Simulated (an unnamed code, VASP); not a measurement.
## Cross-check of SnTe2 between VASP and the unnamed code

Wanted: the spread between two codes on one cell, functional and k mesh. The cell is taken from a series of runs on this material, whose earlier steps may have relaxed, scaled, displaced or heated it; both programs get it as it stands.

Main program and level: unnamed code; plane waves, with VASP 6.6.1 beside it; PBE.

**1. Set-up**

The cell holds 3 atoms: 1 Sn and 2 Te. Its edges and angles: a = 3.840 Å, b = 3.840 Å, c = 32.411 Å, α = 90.0°, β = 90.0°, γ = 120.0°. Vacuum lies along c.

**2. The unnamed code: zone-centre phonons, PBE**

The unnamed code runs on its PAW soft_1 files.

Second derivatives magnify differences that forces hide, and they need a tight electronic threshold.

Input file input.yaml:

```yaml
crystal:
  lattice:
    - [3.8402042712, 0.0, 0.0]
    - [-1.9201021356, 3.3257144546, 0.0]
    - [0.0, 0.0, 32.41096548]
  atoms:
    - { symbol: Sn, position: [0.3333333333, 0.6666666667, 0.3085375537] }
    - { symbol: Te, position: [0.6666666667, 0.3333333333, 0.3742980922] }
    - { symbol: Te, position: [0.6666666667, 0.3333333333, 0.2427770152] }
  periodic: [true, true, false]
kpoints:
  mp_grid: { grid: [12, 12, 1] }
hamiltonian:
  xc: pbe
  pseudopotentials: { kind: paw, paw: { folder: soft_1 } }
scf:
  occupations: { method: methfessel_paxton, width: 0.2 }
output:
  eigenvalues: true
phonons:
  method: dfpt
```

Started as:

```sh
dft run input.yaml --threads 4 --pin off --max-ram 16384MiB --backend cpu --events-out ev --progress --plain --runs-dir out
```

Numbers of over 12 decimals in the logs are rounded to 6 here.

What it wrote:

```text
Warning: crystal.symmetry: narrowed to the stabiliser of the run's FFT grids — unitary ops 12 → 6. A phonons.method: dfpt run fills in the rows of the dynamical matrix that it does not solve by its symmetry operations, which is exact only for operations that map its FFT grids onto themselves: filled in by any other, the frequencies could depend on the order in which like atoms are typed, or, by more than the grids' own error, on where the crystal sits among the grids' points. Excluded: 6 operations. The run can therefore solve more perturbations, solve them on more k-points, or both, and cost more. [rest of the remark cut]
Engine: dft, aarch64-unknown-linux-gnu
Pseudopotentials: kind: paw
Pseudopotential: Sn, paw, valence charge 14, recommended cutoff 420 eV (normal), soft_1/Sn.paw
Pseudopotential: Te, paw, valence charge 16, recommended cutoff 420 eV (normal), soft_1/Te.paw
Functional definition: PBE
  parameter kappa = 0.804
  parameter beta = 0.066725
  exchange = pbe_x(kappa = kappa, mu = beta*pi^2/3)
  correlation = pbe_c(beta = beta)
Crystal: 3 atoms, lattice volume = 413.934 Å³
Basis set: ecut = 420 eV, 8065 PW (Γ), exchange–correlation on 54×54×450 points (8 copies of the dense FFT grid, shifted against one another)
Bands: 28, of which v1, the nominal top of the filled ones, is band 23 counted from 1 (22 counted from 0)
Symmetry: 12 space group operations
k-points: 43 of 144 (irreducible under 2 space group operations, time reversal used)
Non-local potential: Sn, projectors of the file, l = 0: 2, l = 1: 2, l = 2: 2, l = 3: 1
Non-local potential: Te, projectors of the file, l = 0: 2, l = 1: 2, l = 2: 2, l = 3: 1
PAW form: soft (Blöchl's): semilocal exchange-correlation on the pseudo side does not see the compensation charge
PAW one-centre angular grid: Sn, 590 points (default); XC on 64 Gauss nodes
PAW one-centre angular grid: Te, 590 points (default); XC on 64 Gauss nodes
Initial density: superposition of atomic densities (neutral atoms: chi_scale 0, normalization atom)
Initial wavefunctions: pseudopotential atomic-orbital guess
Functional: x = pbe(κ = 0.804, μ = 0.219515), c = pbe(β = 0.066725)
iter 1 solved again at ethr=4.72e-4 eV; its pass at ethr=3.10e-3 eV (dr2=2.17e-1 eV) is discarded
SCF iter   1: F=—  HF=-19984.114145 eV  |F-HF|=—  |Δ(HF+E_count)|=         —  Δρ=6.12e-3  dr2=2.22e-1  ethr=4.72e-4  ⟨swp⟩=2.0  Hψ=10200  notcnv=0
preconditioner: auto → LDOS  [metal: Δε(μ)=0.011 eV  Ē_g=8.030 eV  σ=0.200 eV  W_gap=0.05  n_scr=24 (ndim 8)  ℏωp=7.3 eV  f_vac=0.735  D(μ)=2.80/eV (n_scr^D=10)  β→1.0]
SCF iter   2: F=—  HF=-19984.062759 eV  |F-HF|=—  |Δ(HF+E_count)|=   5.14e-2  S|Δr|=    0.00e0  Δρ=2.15e-3  dr2=2.34e-2  ethr=4.72e-4  ⟨swp⟩=3.3  Hψ=2563  notcnv=0
SCF iter   3: F=—  HF=-19984.068353 eV  |F-HF|=—  |Δ(HF+E_count)|=   5.59e-3  S|Δr|=    0.00e0  Δρ=1.17e-3  dr2=1.17e-2  ethr=5.08e-5  ⟨swp⟩=2.7  Hψ=2511  notcnv=0
SCF iter   4: F=—  HF=-19984.064886 eV  |F-HF|=—  |Δ(HF+E_count)|=   3.47e-3  S|Δr|=    0.00e0  Δρ=1.86e-4  dr2=1.14e-4  ethr=2.53e-5  ⟨swp⟩=3.3  Hψ=2651  notcnv=0  defer=6
SCF iter   5: F=—  HF=-19984.064987 eV  |F-HF|=—  |Δ(HF+E_count)|=   1.01e-4  S|Δr|=    0.00e0  Δρ=4.35e-5  dr2=1.22e-5  ethr=2.47e-7  ⟨swp⟩=3.4  Hψ=2612  notcnv=0  defer=6
SCF iter   6: F=—  HF=-19984.064988 eV  |F-HF|=—  |Δ(HF+E_count)|=   8.16e-7  S|Δr|=    0.00e0  Δρ=1.22e-5  dr2=6.74e-7  ethr=2.66e-8  ⟨swp⟩=3.7  Hψ=2648  notcnv=0  defer=6
SCF iter   7: F=—  HF=-19984.064982 eV  |F-HF|=—  |Δ(HF+E_count)|=   6.41e-6  S|Δr|=    0.00e0  Δρ=2.78e-6  dr2=2.65e-8  ethr=1.47e-9  ⟨swp⟩=3.4  Hψ=2594  notcnv=0  defer=5
SCF iter   8: F=—  HF=-19984.064982 eV  |F-HF|=—  |Δ(HF+E_count)|=   1.09e-7  S|Δr|=    0.00e0  Δρ=4.71e-7  dr2=6.90e-10  ethr=5.76e-11  ⟨swp⟩=3.9  Hψ=2776  notcnv=0  defer=5
SCF iter   9: F=—  HF=-19984.064982 eV  |F-HF|=—  |Δ(HF+E_count)|=   9.19e-9  S|Δr|=    0.00e0  Δρ=7.81e-8  dr2=2.61e-11  ethr=1.50e-12  ⟨swp⟩=3.6  Hψ=2212  notcnv=0  defer=5
SCF iter  10: F=-19984.064982 eV  HF=-19984.064982 eV  |F-HF|=2.18e-11  |Δ(HF+E_count)|=  4.62e-10  S|Δr|=    0.00e0  Δρ=1.30e-8  dr2=6.38e-13  ethr=1.00e-12  ⟨swp⟩=16.0  Hψ=8712  notcnv=0
SCF 1 converged in 10 iterations: F = -19984.064982 eV  dr2 = 6.38e-13
  greatest PAW one-centre occupation: 0.998 electrons in one spin orbital (limit 2), on the Te atom at site 1 (counted from 0), in its partial waves of l = 2
DFPT response loops at Γ: preconditioner auto → none (partly filled bands, converged f_vac=0.739); β = 0.50; Broyden in place of MSR1
SCF converged after 10 iterations
Stability not checked: this state was not tested for a lower state beside it, because cold or Methfessel-Paxton smearing, or corrected tetrahedra, fill the levels in a way that the test cannot read (fill_not_monotonic; see scf.lower_state_search)
Free energy (F): -19984.064982 eV
Harris-Foulkes:  -19984.064982 eV  (|F-HF|=2.18e-11)
Internal energy: -19984.061535 eV  (E = F + TS)
E sigma→0 (E₀):  -19984.064120 eV
Entropy (-TS):   -0.003447 eV (-1.149 meV/atom)
Fermi energy:    -5.144043 eV
--- Per-component energies (eV) ---
  E_band       = -1250.971309
  E_kinetic    = 508.785561
  E_local      = -93855.802837  (includes V_loc(G=0)·N_el)
  E_nonlocal   = 275.081802
  E_hartree    = 46606.625179
  E_xc         = -369.299181
  E_vxc        = -281.858091  (∫ρ·V_xc dr)
  E_paw        = -13708.959565  (= ΣΔE_a)
  E_vpaw       = -1110.428608  (= ΣTr[D̂ρ^β])
  E_aug_tail   = 0.000469  (compensation charges beyond the density's cutoff)
  E_ewald      = 40559.507038
  E_smearing   = -0.003447  (= −TS)
  E_closure    = 0.000000  (closes the sum)
  Σ components = -19984.064982   (vs F -19984.064982, Δ=0.00e0)
--- Band table (eV; the first three rows and the last of 43) ---
  k-point 0: bands = [... 19 lower, -4.5495, -4.5495, -4.4587, -4.0498, -4.0498, -1.1513 (-1.1514°), -1.0339, -1.0339, ... 1 higher]
  k-point 1: bands = [... 19 lower, -5.4436, -4.7216, -4.6135, -4.1481, -4.0261, -1.4623 (-1.4623°), -0.9378 (-0.9378°), -0.8807, ... 1 higher]
  k-point 2: bands = [... 19 lower, -6.6256, -5.7052, -5.1190, -4.3954, -3.9858, -2.1758, -0.8158 (-0.8158°), -0.5521, ... 1 higher]
  k-point 42: bands = [... 19 lower, -8.2326, -8.1307, -6.7354, -5.9283, -5.2092, -3.3100, -1.1799, -1.0519, ... 1 higher]
  ° read free of the cell's end (the report's vacuum.weakly_bound_levels)
--- Phonons (Γ-DFPT): 6 representative perturbations + reference, on 43 of 144 k-points (Σ response iterations 23) ---
  ASR residual: 1.291e-4 → 0.000e0 eV/Å²; symmetrization residual: 5.825e-5 eV/Å²
  The last average, over the group as it would stand without the narrowing to the FFT grids, took up to 3.564e-5 eV/Å² of the zone centre's force constants
  ASR residual per site (eV/Å²): 1.29e-4 3.38e-5 4.49e-5
  Γ frequencies (cm⁻¹): 0.00 0.00 0.00 51.20 51.20 82.13 82.13 88.28 98.61
  non-analytic LO–TO correction: not included (Born effective charges unavailable; polar crystals: no LO–TO splitting at Γ)
```

The job ended after 1.7 min (4 threads of Arm Neoverse V1, shared host; peak memory 1.9 GiB).

In the SCF lines HF is the Harris–Foulkes energy and dr2 the Hartree energy of the density residual, in eV; the loop may stop once dr2 is under the threshold and the program's other checks hold. Hψ counts applications of the Hamiltonian.

[end of part 1 of 2]

[Lines on the potential files, build, host, timing and source positions are cut from VASP's logs without a mark.]

[Logs are printed without paths, hosts, clocks, repeated set-up lines and the standing remarks that a program may print on its own settings, such as how far it seeks lower states.]

[Hosts, paths, dates, database ids (printed as entryN), source tags and the programs' standing remarks are cut or masked in the printed files.]

[VASP runs that did not converge can be left out without a line of their own.]
